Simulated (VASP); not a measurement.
Crystal: Rh (an interface model).

```xyz
12
Lattice="2.7076 0.0000 0.0000 -1.3538 2.3449 0.0000 0.0000 0.0000 26.5492" Properties=species:S:1:pos:R:3 pbc="T T T"
Rh   -1.3538    2.3449    0.0000
Rh    0.0000    1.5633    2.2184
Rh    1.3538    0.7816    4.4229
Rh    2.7076    0.0000    6.6373
Rh    0.0000    1.5633    8.8517
Rh    1.3538    0.7816   11.0562
Rh    2.7076    0.0000   13.2746
Rh    1.3538    0.7816   15.4929
Rh    0.0000    1.5633   17.6975
Rh    2.7076    0.0000   19.9119
Rh    1.3538    0.7816   22.1262
Rh    0.0000    1.5633   24.3308
```

The cell was built by a generator and needn't be a form met in nature.

Base run:

- Program: VASP 6.6.1
- Functional: PBE
- Potentials or basis: VASP PAW PBE potentials, release 64 (Rh_pv)
- Cutoff: 520 eV
- k mesh: 20 × 20 × 3
- Occupations: methfessel-paxton, width 0.1 eV
- Spin: no spin polarisation

Its results: band gap on the k mesh none (metal or under the smearing width); pressure 0.1 GPa; largest force 0.009 eV/Å.

Problem. The run is repeated on the same cell with these changes: occupations from methfessel-paxton, width 0.1 eV to gaussian, width 0.6 eV. What comes out?

Solution. Band gap on the k mesh none (metal or under the smearing width); pressure 2.7 GPa; largest force 0.082 eV/Å.

Not every run made on this cell is shown here.

Of two timed runs behind this (PBE single point; inputs of 12 atoms), the shorter took 7.5 min of wall time and the longer 7.8 min, on 4 MPI ranks of Intel Xeon Platinum 8375C (Ice Lake). Launch command: `mpirun -np 4 vasp_std > vasp.out`. The hosts were shared, so the times are rough.

Follow-up:

There is a warning in the output of one of the VASP runs behind these results (Rh, PBE, 20×20×3 mesh):

```
Your highest band is occupied at some k-points! Unless you are
performing a calculation for an insulator or semiconductor, without
unoccupied bands, you have included TOO FEW BANDS!! Please increase
the parameter NBANDS in file INCAR to ensure that the highest band
is unoccupied at all k-points. It is always recommended to include
a few unoccupied bands to accelerate the convergence of
molecular-dynamics runs (even for insulators or semiconductors),
since the presence of unoccupied bands improves wavefunction
prediction and helps to suppress 'band-crossings'.
```

With 108 bands the highest one wasn't always empty. A run without an empty band can't tell whether further states should be occupied, and if they should, its results are off.

So the calculation was run again with this line in the INCAR, and nothing else changed:

```
NBANDS = 152
```

The warning no longer appears.

|  | first run | second run |
| --- | --- | --- |
| pressure (GPa) | 2.72 | 2.72 |
| largest force on an atom (eV/Å) | 0.082 | 0.082 |

Here the values hardly move, which could only be known by checking.

Both runs used VASP 6.6.1, the later one in a build with local bug fixes. The second took 30 min on one core of an Intel Xeon 6975P-C, on a shared host.
